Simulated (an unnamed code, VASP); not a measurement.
**SiO2 in two plane-wave programs**

Wanted: the spread between two codes on one cell, functional and k mesh. The cell is taken from a series of runs on this material, whose earlier steps may have relaxed, scaled, displaced or heated it; both programs get it as it stands. Other levels of theory on this material are compared in a session of their own.

Program: the unnamed code. Level of theory: plane waves, with VASP 6.6.1 beside it; LDA. Results are calculated unless marked as measured.

## 1. The structure

The cell holds 3 atoms: 1 Si and 2 O. Cell: a = 2.505 Å, b = 2.505 Å, c = 28.700 Å, α = 90.0°, β = 90.0°, γ = 120.0°. Vacuum lies along c.

As a file:

```xyz
3
Lattice="2.5052 0.0000 0.0000 -1.2526 2.1696 0.0000 0.0000 0.0000 28.7000" Properties=species:S:1:pos:R:3
Si    0.0000    1.4464   10.0000
O     1.2526    0.7232   11.0703
O     1.2526    0.7232    8.9297
```

## 2. VASP: zone-centre phonons, LDA

Second derivatives magnify differences that forces hide, and they need a tight electronic threshold.

Lines of VASP's logs that name or quote its potential files are left out.

Contents of INCAR:

```
SYSTEM = SiO2
PREC = Accurate
ENCUT = 600
EDIFF = 1E-08
NELM = 120
ISMEAR = 0
SIGMA = 0.01
LREAL = .FALSE.
ALGO = Normal
GGA = CA
NBANDS = 14
LORBIT = 11
LWAVE = .FALSE.
LCHARG = .FALSE.
ISIF = 2
LDIPOL = .TRUE.
IDIPOL = 3
DIPOL = 0.5 0.5 0.348
LVHAR = .TRUE.
IBRION = 8
LASPH = .TRUE.
GGA_COMPAT = .FALSE.
EFERMI = MIDGAP
NELMDL = -8
KPAR = 2
```

Contents of POSCAR:

```
SiO2
1.0
    2.5051857438      0.0000000000      0.0000000000
   -1.2525928719      2.1695544953      0.0000000000
    0.0000000000      0.0000000000     28.7000000000
Si O
1 2
Direct
    0.3333333333      0.6666666667      0.3484320557
    0.6666666667      0.3333333333      0.3857258115
    0.6666666667      0.3333333333      0.3111382999
```

Contents of KPOINTS:

```
Automatic mesh
0
Gamma
12 12 1
0 0 0
```

PAW data sets: Si and O (LDA family, release 64).

Started as:

```sh
$ mpirun -np 2 vasp_std
```

Numbers of over 12 decimals in the logs are rounded to 6 here.

The program printed:

```text
[banner, memory and clock lines left out]
running    2 mpi-ranks, on    1 nodes
 distrk:  each k-point on    1 cores,    2 groups
 distr:  one band on    1 cores,    1 groups

 POSCAR found type information on POSCAR SiO
 POSCAR found :  2 types and       3 ions
 LDA part: xc-table for (Slater(with rela. corr.)+CA(PZ))
 , standard interpolation
 POSCAR, INCAR and KPOINTS ok, starting setup
 FFT: planning ... GRIDC
 FFT: planning ... GRID_SOFT
 FFT: planning ... GRID
 WAVECAR not read
 entering main loop
       N       E                     dE             d eps       ncg     rms          rms(c)
DAV:   1     0.174524486195E+03    0.17452E+03   -0.66761E+03   540   0.963E+02
DAV:   2    -0.796363088119E+01   -0.18249E+03   -0.16380E+03   952   0.214E+02
DAV:   3    -0.247114998597E+02   -0.16748E+02   -0.16641E+02   670   0.891E+01
DAV:   4    -0.249735711933E+02   -0.26207E+00   -0.26147E+00   700   0.129E+01
DAV:   5    -0.249790971887E+02   -0.55260E-02   -0.55248E-02   682   0.176E+00
DAV:   6    -0.249792634204E+02   -0.16623E-03   -0.16623E-03   700   0.298E-01
DAV:   7    -0.249792702601E+02   -0.68397E-05   -0.68395E-05   706   0.533E-02
DAV:   8    -0.249792706110E+02   -0.35091E-06   -0.35098E-06   740   0.108E-02    0.121E+01
DAV:   9    -0.228204705865E+02    0.21588E+01   -0.67813E+00   652   0.210E+01    0.584E+00
DAV:  10    -0.227807653382E+02    0.39705E-01   -0.32162E-01   700   0.449E+00    0.214E+00
DAV:  11    -0.227593725049E+02    0.21393E-01   -0.19663E-02   724   0.132E+00    0.643E-01
DAV:  12    -0.227563439939E+02    0.30285E-02   -0.32802E-03   706   0.527E-01    0.136E-01
DAV:  13    -0.227564443730E+02   -0.10038E-03   -0.26725E-04   688   0.128E-01    0.361E-02
DAV:  14    -0.227565242312E+02   -0.79858E-04   -0.71649E-05   700   0.657E-02    0.156E-02
[...]
DAV:  21    -0.227569992330E+02   -0.55399E-05   -0.11750E-07   646   0.133E-03    0.356E-04
DAV:  22    -0.227570021412E+02   -0.29082E-05   -0.55456E-08   640   0.109E-03    0.270E-04
DAV:  23    -0.227570029698E+02   -0.82867E-06   -0.10202E-08   562   0.394E-04    0.211E-04
DAV:  24    -0.227570034866E+02   -0.51677E-06   -0.26204E-09   492   0.280E-04    0.834E-05
DAV:  25    -0.227570035968E+02   -0.11023E-06   -0.40659E-10   512   0.122E-04    0.407E-05
DAV:  26    -0.227570036256E+02   -0.28730E-07   -0.15373E-10   494   0.832E-05    0.250E-05
DAV:  27    -0.227570036382E+02   -0.12592E-07   -0.26231E-11   464   0.483E-05    0.294E-06
DAV:  28    -0.227570036407E+02   -0.25921E-08   -0.66860E-13   536   0.230E-05
   1 F= -.22757004E+02 E0= -.22757004E+02  d E =0.000000E+00
 Linear response reoptimize wavefunctions to high precision
DAV:   1    -0.227570036416E+02   -0.88630E-09    0.11516E-11   404   0.148E-05
DAV:   2    -0.227570036416E+02   -0.18190E-10    0.12472E-11   572   0.408E-06
 Linear response DOF=           4
 Linear response progress:
  Degree of freedom:   1/  4
       N       E                     dE             d eps       ncg     rms          rms(c)
RMM:   1    -0.129540230576E-01   -0.12954E-01    0.90481E-03  4623   0.102E+00
RMM:   2    -0.123255667365E-01    0.62846E-03   -0.54863E-04  3529   0.185E-01    0.153E-01
RMM:   3    -0.122916052010E-01    0.33962E-04   -0.60892E-05  3423   0.565E-02    0.905E-02
RMM:   4    -0.123804621804E-01   -0.88857E-04   -0.83937E-05  3621   0.649E-02    0.556E-03
RMM:   5    -0.123612200778E-01    0.19242E-04   -0.23801E-06  3646   0.116E-02    0.163E-03
RMM:   6    -0.123603013581E-01    0.91872E-06   -0.74384E-08  3832   0.183E-03    0.426E-04
RMM:   7    -0.123590524030E-01    0.12490E-05   -0.10143E-08  3952   0.734E-04    0.611E-05
RMM:   8    -0.123590003455E-01    0.52058E-07   -0.16187E-09  4029   0.131E-04    0.328E-05
RMM:   9    -0.123590551732E-01   -0.54828E-07    0.16671E-08  4010   0.312E-05    0.319E-06
RMM:  10    -0.123590557421E-01   -0.56897E-09    0.73623E-09  4062   0.910E-06    0.105E-06
 first order change of Fermi-energy  -0.13837E-05
 force on displaced ion       1 direction 1 : -15.233  -0.001   0.000
 Linear response progress:
  Degree of freedom:   2/  4
       N       E                     dE             d eps       ncg     rms          rms(c)
RMM:   1    -0.539072851142E-01   -0.53907E-01    0.10921E-01  1396   0.172E+00
RMM:   2    -0.522832049250E-01    0.16241E-02   -0.25337E-03  1005   0.449E-01    0.187E-01
RMM:   3    -0.477424913730E-01    0.45407E-02   -0.48549E-03  1037   0.307E-01    0.193E-01
RMM:   4    -0.467059278617E-01    0.10366E-02   -0.70276E-04  1043   0.188E-01    0.124E-01
RMM:   5    -0.457419181716E-01    0.96401E-03   -0.32291E-03  1076   0.363E-01    0.351E-02
RMM:   6    -0.458643914000E-01   -0.12247E-03   -0.17452E-05  1036   0.688E-02    0.161E-02
RMM:   7    -0.459285507456E-01   -0.64159E-04   -0.17970E-05  1033   0.359E-02    0.461E-03
RMM:   8    -0.460333104380E-01   -0.10476E-03   -0.19940E-05   991   0.185E-02    0.181E-03
RMM:   9    -0.460714266889E-01   -0.38116E-04   -0.50088E-06  1055   0.100E-02    0.126E-03
RMM:  10    -0.460908140815E-01   -0.19387E-04   -0.61739E-07  1043   0.462E-03    0.575E-04
RMM:  11    -0.460934968833E-01   -0.26828E-05   -0.31055E-07  1046   0.229E-03    0.312E-04
RMM:  12    -0.460929039363E-01    0.59295E-06   -0.51200E-07  1064   0.132E-03    0.169E-04
RMM:  13    -0.460892101390E-01    0.36938E-05    0.46889E-07  1065   0.658E-04    0.916E-05
RMM:  14    -0.460855984826E-01    0.36117E-05   -0.21490E-07  1059   0.359E-04    0.607E-05
RMM:  15    -0.460825233730E-01    0.30751E-05   -0.27627E-08  1060   0.294E-04    0.273E-05
RMM:  16    -0.460805485590E-01    0.19748E-05   -0.19256E-07  1047   0.218E-04    0.123E-05
RMM:  17    -0.460802027289E-01    0.34583E-06   -0.14162E-07  1045   0.760E-05    0.481E-06
RMM:  18    -0.460799484319E-01    0.25430E-06   -0.73642E-08  1040   0.656E-05    0.240E-06
RMM:  19    -0.460799086334E-01    0.39798E-07   -0.79110E-08  1010   0.162E-05    0.117E-06
RMM:  20    -0.460799030983E-01    0.55351E-08   -0.45858E-08   952   0.735E-06    0.326E-07
 first order change of Fermi-energy   0.49774E-01
 force on displaced ion       1 direction 3 :  -0.000   0.000 -42.546
 Linear response progress:
  Degree of freedom:   3/  4
       N       E                     dE             d eps       ncg     rms          rms(c)
RMM:   1    -0.343556185309E+00   -0.34356E+00    0.27402E-01  4242   0.433E+00
RMM:   2    -0.338047923596E+00    0.55083E-02   -0.12936E-02  3527   0.682E-01    0.228E-01
RMM:   3    -0.339467004435E+00   -0.14191E-02   -0.85185E-04  3151   0.202E-01    0.124E-01
RMM:   4    -0.341582914589E+00   -0.21159E-02   -0.57107E-04  3230   0.168E-01    0.211E-02
RMM:   5    -0.341547223218E+00    0.35691E-04   -0.27152E-05  3663   0.348E-02    0.412E-03
RMM:   6    -0.341501326076E+00    0.45897E-04   -0.64772E-07  3779   0.757E-03    0.856E-04
RMM:   7    -0.341515878255E+00   -0.14552E-04   -0.12546E-07  4004   0.185E-03    0.230E-04
RMM:   8    -0.341515296184E+00    0.58207E-06   -0.23324E-08  4097   0.326E-04    0.626E-05
RMM:   9    -0.341515439602E+00   -0.14342E-06   -0.39792E-08  4153   0.745E-05    0.266E-05
RMM:  10    -0.341515404856E+00    0.34746E-07   -0.22077E-09  3944   0.322E-05    0.371E-06
RMM:  11    -0.341515432771E+00   -0.27915E-07   -0.10204E-08  4169   0.159E-05    0.140E-06
RMM:  12    -0.341515428350E+00    0.44213E-08   -0.52094E-09  3796   0.125E-05    0.437E-07
 first order change of Fermi-energy   0.38462E-04
 force on displaced ion       2 direction 1 :  -2.782  -0.000  -0.000
 Linear response progress:
  Degree of freedom:   4/  4
       N       E                     dE             d eps       ncg     rms          rms(c)
RMM:   1    -0.404499745368E+00   -0.40450E+00    0.79523E-01  1314   0.491E+00
RMM:   2    -0.405199922229E+00   -0.70018E-03   -0.23108E-02  1000   0.113E+00    0.357E-01
RMM:   3    -0.404842716567E+00    0.35721E-03   -0.86057E-03   967   0.579E-01    0.155E-01
RMM:   4    -0.405077388456E+00   -0.23467E-03   -0.54360E-04  1003   0.168E-01    0.810E-02
RMM:   5    -0.405786368215E+00   -0.70898E-03   -0.11768E-04  1018   0.684E-02    0.176E-02
RMM:   6    -0.405933576533E+00   -0.14721E-03   -0.76131E-06  1031   0.143E-02    0.578E-03
RMM:   7    -0.405945997137E+00   -0.12421E-04   -0.34474E-06   999   0.116E-02    0.206E-03
RMM:   8    -0.406027737351E+00   -0.81740E-04   -0.19037E-06   968   0.609E-03    0.101E-03
RMM:   9    -0.406098465180E+00   -0.70728E-04   -0.16212E-06  1032   0.486E-03    0.539E-04
RMM:  10    -0.406113513416E+00   -0.15048E-04   -0.39662E-07  1008   0.202E-03    0.228E-04
RMM:  11    -0.406120222908E+00   -0.67095E-05   -0.10626E-07  1058   0.101E-03    0.154E-04
RMM:  12    -0.406119366875E+00    0.85603E-06   -0.94278E-08  1062   0.763E-04    0.628E-05
RMM:  13    -0.406117981289E+00    0.13856E-05   -0.58191E-08  1065   0.285E-04    0.395E-05
RMM:  14    -0.406115888781E+00    0.20925E-05   -0.12191E-08  1064   0.272E-04    0.248E-05
RMM:  15    -0.406114035123E+00    0.18537E-05    0.25411E-08  1052   0.187E-04    0.137E-05
RMM:  16    -0.406113426058E+00    0.60906E-06   -0.37453E-08  1053   0.694E-05    0.588E-06
RMM:  17    -0.406112964075E+00    0.46198E-06   -0.27828E-08  1042   0.958E-05    0.417E-06
RMM:  18    -0.406112874833E+00    0.89243E-07   -0.29665E-08  1045   0.321E-05    0.160E-06
RMM:  19    -0.406112889743E+00   -0.14910E-07   -0.13861E-08   980   0.257E-05    0.563E-07
RMM:  20    -0.406112914580E+00   -0.24837E-07   -0.21563E-08   948   0.159E-05    0.447E-07
RMM:  21    -0.406112992813E+00   -0.78233E-07   -0.12788E-08   940   0.170E-05    0.325E-07
RMM:  22    -0.406113043402E+00   -0.50589E-07   -0.16351E-08   936   0.150E-05    0.260E-07
RMM:  23    -0.406113055773E+00   -0.12372E-07   -0.15635E-08   852   0.144E-05    0.587E-08
 first order change of Fermi-energy  -0.23997E+01
 force on displaced ion       2 direction 3 :  -0.000   0.000 -42.311
 Linear response finished
```

Hardware: 2 MPI ranks of Intel Xeon Platinum 8259CL at 2.50GHz (Skylake/Cascade Lake), shared host.

Parts of OUTCAR (step 2):

```text
ion  position               nearest neighbor table
   1  0.333  0.667  0.348-   2 1.80   3 1.80   2 1.80   3 1.80   2 1.80   3 1.80
   2  0.667  0.333  0.386-   1 1.80   1 1.80   1 1.80
   3  0.667  0.333  0.311-   1 1.80   1 1.80   1 1.80

  LATTYP: Found a hexagonal cell.
 ALAT       =     2.5051857438
 C/A-ratio  =    11.4562363573

 Subroutine GETGRP returns: Found 12 space group operations
 (whereof  6 operations were pure point group operations)

The static configuration has the point symmetry C_3v.
 The point group associated with its full space group is D_3h.

 Found     19 irreducible k-points:

   k-points           NKPTS =     19   k-points in BZ     NKDIM =     19   number of bands    NBANDS=     14

   dimension x,y,z NGX =    20 NGY =   20 NGZ =  240
   dimension x,y,z NGXF=    40 NGYF=   40 NGZF=  480

   ENCUT  =  600.0 eV  44.10 Ry    6.64 a.u.   5.00  5.00 57.32*2*pi/ulx,y,z

   NELECT =      16.0000    total number of electrons

 k-points in reciprocal lattice and weights: Automatic mesh
   0.00000000  0.00000000  0.00000000       0.007
   0.08333333  0.00000000  0.00000000       0.042
   0.16666667  0.00000000  0.00000000       0.042
   0.25000000  0.00000000  0.00000000       0.042
   0.33333333  0.00000000  0.00000000       0.042
   0.41666667  0.00000000  0.00000000       0.042
   0.50000000  0.00000000  0.00000000       0.021
   0.08333333  0.08333333  0.00000000       0.042
   0.16666667  0.08333333  0.00000000       0.083
[...]
0.33333333  0.25000000  0.00000000       0.083
   0.33333333  0.33333333  0.00000000       0.014

 dipolmoment           0.000000      0.000000      0.000000 electrons x Angstroem

 average (electrostatic) potential at core
       1 -97.5038       2 -82.0015       3 -82.0015

  Total        4.3782528      4.3782528      0.1073256      0.0000000      0.0000000      0.0000000
  in kB       44.9695997     44.9695996      1.1023555      0.0000000      0.0000000      0.0000000
  external PRESSURE =      30.3471849 kB  Pullay stress =       0.0000000 kB

  energy-cutoff  :      600.00
  volume of cell :      155.99
      direct lattice vectors                 reciprocal lattice vectors
     2.505185744  0.000000000  0.000000000     0.399171999  0.230462061  0.000000000
    -1.252592872  2.169554495  0.000000000     0.000000000  0.460924122  0.000000000
     0.000000000  0.000000000 28.700000000     0.000000000  0.000000000  0.034843206

 POSITION                                       TOTAL-FORCE (eV/Angst)
 -----------------------------------------------------------------------------------
     -0.00000      1.44637     10.00000         0.000000     -0.000000     -0.000000
      1.25259      0.72318     11.07033        -0.000000      0.000000      0.095188
      1.25259      0.72318      8.92967        -0.000000     -0.000000     -0.095188
 -----------------------------------------------------------------------------------
    total drift:                                0.000000     -0.000000      0.000097

 Eigenvectors and eigenvalues of the dynamical matrix
 ----------------------------------------------------

   1 f  =   31.248275 THz   196.338704 2PiTHz 1042.330266 cm-1   129.232424 meV
             X         Y         Z           dx          dy          dz
     -0.000000  1.446370 10.000000     0.000000    0.000000   -0.625769
      1.252593  0.723185 11.070331    -0.000000   -0.000000    0.551549
      1.252593  0.723185  8.929669    -0.000000   -0.000000    0.551549

   2 f  =   26.576782 THz   166.986848 2PiTHz  886.506033 cm-1   109.912690 meV
             X         Y         Z           dx          dy          dz
     -0.000000  1.446370 10.000000     0.000000    0.000000   -0.000000
      1.252593  0.723185 11.070331    -0.000000   -0.000000    0.707107
      1.252593  0.723185  8.929669    -0.000000   -0.000000   -0.707107

   3 f  =   15.772054 THz    99.098738 2PiTHz  526.099094 cm-1    65.227945 meV
             X         Y         Z           dx          dy          dz
     -0.000000  1.446370 10.000000     0.729997   -0.000002    0.000000
      1.252593  0.723185 11.070331    -0.483272    0.000001   -0.000000
      1.252593  0.723185  8.929669    -0.483272    0.000001    0.000000

   4 f  =   15.772054 THz    99.098738 2PiTHz  526.099094 cm-1    65.227945 meV
             X         Y         Z           dx          dy          dz
     -0.000000  1.446370 10.000000     0.000002    0.729997   -0.000000
      1.252593  0.723185 11.070331    -0.000001   -0.483272   -0.000000
      1.252593  0.723185  8.929669    -0.000001   -0.483272   -0.000000

   5 f/i=    0.005015 THz     0.031507 2PiTHz    0.167268 cm-1     0.020739 meV
             X         Y         Z           dx          dy          dz
     -0.000000  1.446370 10.000000    -0.462105    0.503550    0.000000
      1.252593  0.723185 11.070331    -0.349012    0.380314    0.000000
      1.252593  0.723185  8.929669    -0.349012    0.380314    0.000000

   6 f/i=    0.005015 THz     0.031507 2PiTHz    0.167268 cm-1     0.020739 meV
             X         Y         Z           dx          dy          dz
     -0.000000  1.446370 10.000000    -0.503550   -0.462105    0.000000
      1.252593  0.723185 11.070331    -0.380314   -0.349012    0.000000
      1.252593  0.723185  8.929669    -0.380314   -0.349012    0.000000

   7 f/i=    4.463592 THz    28.045574 2PiTHz  148.889395 cm-1    18.459924 meV
             X         Y         Z           dx          dy          dz
     -0.000000  1.446370 10.000000     0.000000   -0.000000    0.780008
      1.252593  0.723185 11.070331     0.000000   -0.000000    0.442486
      1.252593  0.723185  8.929669    -0.000000    0.000000    0.442486

   8 f/i=    5.587425 THz    35.106825 2PiTHz  186.376425 cm-1    23.107721 meV
             X         Y         Z           dx          dy          dz
     -0.000000  1.446370 10.000000     0.000000   -0.000000   -0.000000
      1.252593  0.723185 11.070331     0.000040   -0.707107   -0.000000
      1.252593  0.723185  8.929669    -0.000040    0.707107   -0.000000

   9 f/i=    5.587425 THz    35.106825 2PiTHz  186.376425 cm-1    23.107721 meV
             X         Y         Z           dx          dy          dz
     -0.000000  1.446370 10.000000     0.000000    0.000000    0.000000
      1.252593  0.723185 11.070331    -0.707107   -0.000040    0.000000
      1.252593  0.723185  8.929669     0.707107    0.000040    0.000000

 ELASTIC MODULI CONTR FROM IONIC RELAXATION (kBar)
 Direction    XX          YY          ZZ          XY          YZ          ZX
 --------------------------------------------------------------------------------
 XX          -1.2799      0.0454    -25.8503     -0.0000      0.0000     -0.0000
 YY           0.0454     -1.2799    -25.8503      0.0000     -0.0000     -0.0000
 ZZ         -25.8503    -25.8503  -1082.5853      0.0000      0.0000     -0.0000
 XY          -0.0000      0.0000      0.0000     -0.6627     -0.0000     -0.0000
 YZ           0.0000     -0.0000      0.0000     -0.0000     -0.0000      0.0000
 ZX          -0.0000     -0.0000     -0.0000     -0.0000      0.0000     -0.0000
 --------------------------------------------------------------------------------

 vacuum level on the upper side and lower side of the slab         2.452         2.452
```

Energies printed during the response cycles are not total energies of the cell.

## Going back: the dipole correction in a response run

The input of VASP's phonon run in step 2 combines linear response (IBRION = 8) with the dipole correction (LDIPOL). VASP doesn't warn of that, but in this version the combination can spoil the modes that move atoms along the normal. The modes show it: a free slab can be moved in any direction at no cost, so three of them must be zero, yet only two lie within 10 cm⁻¹ of zero.

The rerun leaves the dipole correction out. Changes to INCAR:

```diff
-LDIPOL = .TRUE.
-IDIPOL = 3
-DIPOL = 0.5 0.5 0.348
-LVHAR = .TRUE.
```

Before and after:

| run | LDIPOL |
| --- | --- |
| first run | on |
| rerun | off |
| finite displacements | on |

The modes in cm⁻¹, with imaginary ones negative and each column sorted, so that a row need not be the same vibration throughout:

| no. | first run | rerun | finite displacements |
| --- | --- | --- | --- |
| 1 | -186.4 | -186.4 | -186.0 |
| 2 | -186.4 | -186.4 | -186.0 |
| 3 | -148.9 | -0.2 | 0.0 |
| 4 | -0.2 | -0.2 | 0.0 |
| 5 | -0.2 | 0.0 | 0.0 |
| 6 | 526.1 | 526.1 | 526.3 |
| 7 | 526.1 | 526.1 | 526.3 |
| 8 | 886.5 | 885.3 | 885.3 |
| 9 | 1042.3 | 958.4 | 963.7 |

Finite displacements (IBRION = 6) are an independent check, and do work with the dipole correction. Row by row, the rerun and that check differ by at most 5.4 cm⁻¹. Differences are taken before rounding. The first run was on 2 MPI ranks of Intel Xeon Platinum 8259CL at 2.50GHz (Skylake/Cascade Lake), shared host. The new runs used another build of VASP 6.6.1, on 2 MPI ranks of AMD EPYC (Zen 3) in a virtual machine, shared host.

Row by row, the first run and the rerun differ most at no. 3 (-148.9 against -0.2 cm⁻¹) and no. 9 (1042.3 against 958.4 cm⁻¹). These values supersede the first ones. Other numbers and conclusions above still rest on the first settings, and may be off too.

(Continued in part 2 of 2.)

[Lines on the potential files, build, host, timing and source positions are cut from VASP's logs without a mark.]

[Logs are printed without paths, hosts, clocks, repeated set-up lines and the standing remarks that a program may print on its own settings, such as how far it seeks lower states.]

[Hosts, paths, dates, database ids (printed as entryN), source tags and the programs' standing remarks are cut or masked in the printed files.]

[VASP runs that did not converge can be left out without a line of their own.]
